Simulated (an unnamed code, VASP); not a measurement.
## TiO2: VASP beside the unnamed code

Aim: how closely do two programs agree when they are given the same cell, functional and k mesh? The cell is taken from a series of runs on this material, whose earlier steps may have relaxed, scaled, displaced or heated it; both programs get it as it stands.

Calculated with the unnamed code; plane waves, with VASP 6.6.1 beside it; PBE.

## (1) Set-up

The cell holds 3 atoms: 1 Ti and 2 O. Its edges and angles: a = 2.882 Å, b = 2.990 Å, c = 28.700 Å, α = 90.0°, β = 90.0°, γ = 118.8°. Vacuum lies along c.

## (2) the unnamed code: zone-centre phonons, PBE, pair 1

The unnamed code runs on its PAW soft_1 files.

Second derivatives magnify differences that forces hide, and they need a tight electronic threshold.

The input, input.yaml:

```yaml
crystal:
  lattice:
    - [2.8816503617, 0.0, 0.0]
    - [-1.4408251808, 2.620361539, 0.0]
    - [0.0, 0.0, 28.7]
  atoms:
    - { symbol: Ti, position: [0.3309449651, 0.6618899302, 0.3484320557] }
    - { symbol: O, position: [0.6678608508, 0.3357217017, 0.3874180377] }
    - { symbol: O, position: [0.6678608508, 0.3357217017, 0.3094460737] }
  periodic: [true, true, false]
kpoints:
  mp_grid: { grid: [12, 12, 1] }
hamiltonian:
  xc: pbe
  pseudopotentials: { kind: paw, paw: { folder: soft_1 } }
scf:
  occupations: { method: fixed }
output:
  eigenvalues: true
phonons:
  method: dfpt
```

The run is started by

```sh
> dft run input.yaml --threads 4 --pin off --max-ram 16384MiB --backend cpu --events-out ev --progress --plain --runs-dir out
```

Numbers of over 12 decimals in the logs are rounded to 6 here.

The program printed:

```text
Warning: crystal.symmetry: narrowed to the stabiliser of the run's FFT grids — unitary ops 4 → 2. A phonons.method: dfpt run fills in the rows of the dynamical matrix that it does not solve by its symmetry operations, which is exact only for operations that map its FFT grids onto themselves: filled in by any other, the frequencies could depend on the order in which like atoms are typed, or, by more than the grids' own error, on where the crystal sits among the grids' points. Excluded: 2 operations. The run can therefore solve more perturbations, solve them on more k-points, or both, and cost more. [rest of the remark cut]
Engine: dft, aarch64-unknown-linux-gnu
Pseudopotentials: kind: paw
Pseudopotential: Ti, paw, valence charge 12, recommended cutoff 420 eV (normal), soft_1/Ti.paw
Pseudopotential: O, paw, valence charge 6, recommended cutoff 420 eV (normal), soft_1/O.paw
Functional definition: PBE
  parameter kappa = 0.804
  parameter beta = 0.066725
  exchange = pbe_x(kappa = kappa, mu = beta*pi^2/3)
  correlation = pbe_c(beta = beta)
Crystal: 3 atoms, lattice volume = 216.713 Å³
Basis set: ecut = 420 eV, 4155 PW (Γ), exchange–correlation on 40×40×384 points (8 copies of the dense FFT grid, shifted against one another)
Bands: 16, of which v1, the nominal top of the filled ones, is band 12 counted from 1 (11 counted from 0)
Symmetry: 4 space group operations
k-points: 43 of 144 (irreducible under 2 space group operations, time reversal used)
Non-local potential: Ti, projectors of the file, l = 0: 3, l = 1: 2, l = 2: 3, l = 3: 1
Non-local potential: O, projectors of the file, l = 0: 2, l = 1: 2, l = 2: 1
PAW form: soft (Blöchl's): semilocal exchange-correlation on the pseudo side does not see the compensation charge
PAW one-centre angular grid: Ti, 590 points (default); XC on 64 Gauss nodes
PAW one-centre angular grid: O, 110 points (default); XC on 64 Gauss nodes
Initial density: superposition of atomic densities (neutral atoms: chi_scale 0, normalization atom)
Initial wavefunctions: pseudopotential atomic-orbital guess
Functional: x = pbe(κ = 0.804, μ = 0.219515), c = pbe(β = 0.066725)
SCF iter   1: F=—  HF=-3641.271459 eV  |F-HF|=—  |Δ(HF+E_count)|=         —  Δρ=9.11e-2  dr2=2.07e1  ethr=3.10e-3  ⟨swp⟩=7.1  Hψ=4192  notcnv=0  defer=44
preconditioner: auto → none  [insulator: Δε(μ)=4.541 eV  Ē_g=12.488 eV  n_scr=16 (ndim 8)  ℏωp=10.1 eV  f_vac=0.797  ε∞_Penn≈1.7]
SCF iter   2: F=—  HF=-3654.798157 eV  |F-HF|=—  |Δ(HF+E_count)|=    1.35e1  Δρ=2.95e-1  dr2=2.45e2  ethr=3.10e-3  ⟨swp⟩=6.7  Hψ=3268  notcnv=0  defer=71  recentre
SCF iter   3: F=—  HF=-3638.641166 eV  |F-HF|=—  |Δ(HF+E_count)|=    1.62e1  Δρ=5.72e-2  dr2=9.15e0  ethr=3.10e-3  ⟨swp⟩=5.5  Hψ=2805  notcnv=0  defer=54
SCF iter   4: F=—  HF=-3637.140242 eV  |F-HF|=—  |Δ(HF+E_count)|=    1.50e0  Δρ=2.29e-2  dr2=1.43e0  ethr=3.10e-3  ⟨swp⟩=3.5  Hψ=1886  notcnv=0  defer=43
SCF iter   5: F=—  HF=-3637.044415 eV  |F-HF|=—  |Δ(HF+E_count)|=   9.58e-2  Δρ=1.98e-2  dr2=1.08e0  ethr=3.10e-3  ⟨swp⟩=3.7  Hψ=1807  notcnv=0  defer=44
SCF iter   6: F=—  HF=-3636.971288 eV  |F-HF|=—  |Δ(HF+E_count)|=   7.31e-2  Δρ=1.48e-2  dr2=6.51e-1  ethr=3.10e-3  ⟨swp⟩=2.9  Hψ=1277  notcnv=0  defer=73
SCF iter   7: F=—  HF=-3636.904976 eV  |F-HF|=—  |Δ(HF+E_count)|=   6.63e-2  Δρ=9.37e-3  dr2=2.61e-1  ethr=2.71e-3  ⟨swp⟩=2.1  Hψ=900  notcnv=0  defer=40
SCF iter   8: F=—  HF=-3636.879146 eV  |F-HF|=—  |Δ(HF+E_count)|=   2.58e-2  Δρ=1.21e-3  dr2=3.71e-3  ethr=1.09e-3  ⟨swp⟩=2.7  Hψ=1255  notcnv=0  defer=26
SCF iter   9: F=—  HF=-3636.880711 eV  |F-HF|=—  |Δ(HF+E_count)|=   1.57e-3  Δρ=9.34e-4  dr2=2.86e-3  ethr=1.55e-5  ⟨swp⟩=3.4  Hψ=1345  notcnv=0  defer=86
SCF iter  10: F=—  HF=-3636.880475 eV  |F-HF|=—  |Δ(HF+E_count)|=   2.36e-4  Δρ=6.03e-4  dr2=4.01e-4  ethr=1.19e-5  ⟨swp⟩=2.8  Hψ=1168  notcnv=0  defer=86
SCF iter  11: F=—  HF=-3636.880313 eV  |F-HF|=—  |Δ(HF+E_count)|=   1.62e-4  Δρ=2.74e-4  dr2=1.35e-4  ethr=1.67e-6  ⟨swp⟩=3.1  Hψ=1409  notcnv=0  defer=86
SCF iter  12: F=—  HF=-3636.880282 eV  |F-HF|=—  |Δ(HF+E_count)|=   3.13e-5  Δρ=4.32e-5  dr2=4.90e-6  ethr=5.64e-7  ⟨swp⟩=3.0  Hψ=1398  notcnv=0  defer=86
SCF iter  13: F=—  HF=-3636.880279 eV  |F-HF|=—  |Δ(HF+E_count)|=   2.69e-6  Δρ=9.51e-6  dr2=2.17e-7  ethr=2.04e-8  ⟨swp⟩=3.3  Hψ=1219  notcnv=0  defer=83
SCF iter  14: F=—  HF=-3636.880351 eV  |F-HF|=—  |Δ(HF+E_count)|=   7.17e-5  Δρ=7.70e-6  dr2=9.09e-8  ethr=9.02e-10  ⟨swp⟩=3.1  Hψ=1348  notcnv=0  defer=77
SCF iter  15: F=—  HF=-3636.880351 eV  |F-HF|=—  |Δ(HF+E_count)|=   2.19e-8  Δρ=1.99e-6  dr2=6.49e-9  ethr=3.79e-10  ⟨swp⟩=3.4  Hψ=1393  notcnv=0  defer=76
SCF iter  16: F=-3636.880351 eV  HF=-3636.880351 eV  |F-HF|=1.03e-10  |Δ(HF+E_count)|=   1.72e-9  Δρ=8.69e-8  dr2=9.63e-12  ethr=1.00e-12  ⟨swp⟩=15.6  Hψ=7590  notcnv=0
SCF 1 converged in 16 iterations: F = -3636.880351 eV  dr2 = 9.63e-12
  greatest PAW one-centre occupation: 0.999 electrons in one spin orbital (limit 2), on the Ti atom at site 0 (counted from 0), in its partial waves of l = 0
DFPT response loops at Γ: preconditioner auto → none (the input reference at scf.mixing.eps_inf says where Resta's filter doesn't serve); β = 0.50; Broyden in place of MSR1
SCF converged after 16 iterations
Free energy (F): -3636.880351 eV
Harris-Foulkes:  -3636.880351 eV  (|F-HF|=1.03e-10)
Internal energy: -3636.880351 eV  (E = F + TS)
E sigma→0 (E₀):  -3636.880351 eV
Fermi energy:    -8.311245 eV
--- Per-component energies (eV) ---
  E_band       = -610.934594
  E_kinetic    = 612.170313
  E_local      = -43835.269698  (includes V_loc(G=0)·N_el)
  E_nonlocal   = 161.938392
  E_hartree    = 21516.544062
  E_xc         = -259.015922
  E_vxc        = -327.643758  (∫ρ·V_xc dr)
  E_paw        = -1364.090962  (= ΣΔE_a)
  E_vpaw       = -255.219640  (= ΣTr[D̂ρ^β])
  E_aug_tail   = 0.001419  (compensation charges beyond the density's cutoff)
  E_ewald      = 19530.842045
  E_smearing   = -0.000000  (= −TS)
  E_closure    = -0.000000  (closes the sum)
  Σ components = -3636.880351   (vs F -3636.880351, Δ=0.00e0)
--- Band table (eV; the first three rows and the last of 43) ---
  k-point 0: bands = [... 8 lower, -11.1864, -10.0937, -10.0062, -8.5293, -5.4327, -4.7398, -4.4733, -4.3043]
  k-point 1: bands = [... 8 lower, -11.1150, -10.1716, -10.1498, -8.4683, -5.6379, -4.7709, -4.4134, -4.3221]
  k-point 2: bands = [... 8 lower, -10.9163, -10.4821, -10.3721, -8.3928, -6.1074, -4.7648, -4.4207, -4.3262]
  k-point 42: bands = [... 8 lower, -11.4357, -10.6806, -10.5185, -8.4831, -7.3445, -5.1445, -4.2144, -4.1957]
--- Phonons (Γ-DFPT): 9 representative perturbations + reference, on 43 of 144 k-points (Σ response iterations 47) ---
  ASR residual: 2.095e-4 → 0.000e0 eV/Å²; symmetrization residual: 5.926e-6 eV/Å²
  The last average, over the group as it would stand without the narrowing to the FFT grids, took up to 4.126e-6 eV/Å² of the zone centre's force constants
  ASR residual per site (eV/Å²): 7.94e-5 2.10e-4 1.07e-4
  Γ frequencies (cm⁻¹): -347.34 -337.60 0.00 0.00 0.00 357.63 371.68 563.73 711.88
  non-analytic LO–TO correction: not included (Born effective charges unavailable; polar crystals: no LO–TO splitting at Γ)
```

It took 72 s on 4 threads of Arm Neoverse N1, shared host; peak memory 0.87 GiB.

In the SCF lines HF is the Harris–Foulkes energy and dr2 the Hartree energy of the density residual, in eV; the loop may stop once dr2 is under the threshold and the program's other checks hold. Hψ counts applications of the Hamiltonian.

(Continued in part 2 of 3.)

[Lines on the potential files, build, host, timing and source positions are cut from VASP's logs without a mark.]

[Logs are printed without paths, hosts, clocks, repeated set-up lines and the standing remarks that a program may print on its own settings, such as how far it seeks lower states.]

[Hosts, paths, dates, database ids (printed as entryN), source tags and the programs' standing remarks are cut or masked in the printed files.]

[VASP runs that did not converge can be left out without a line of their own.]
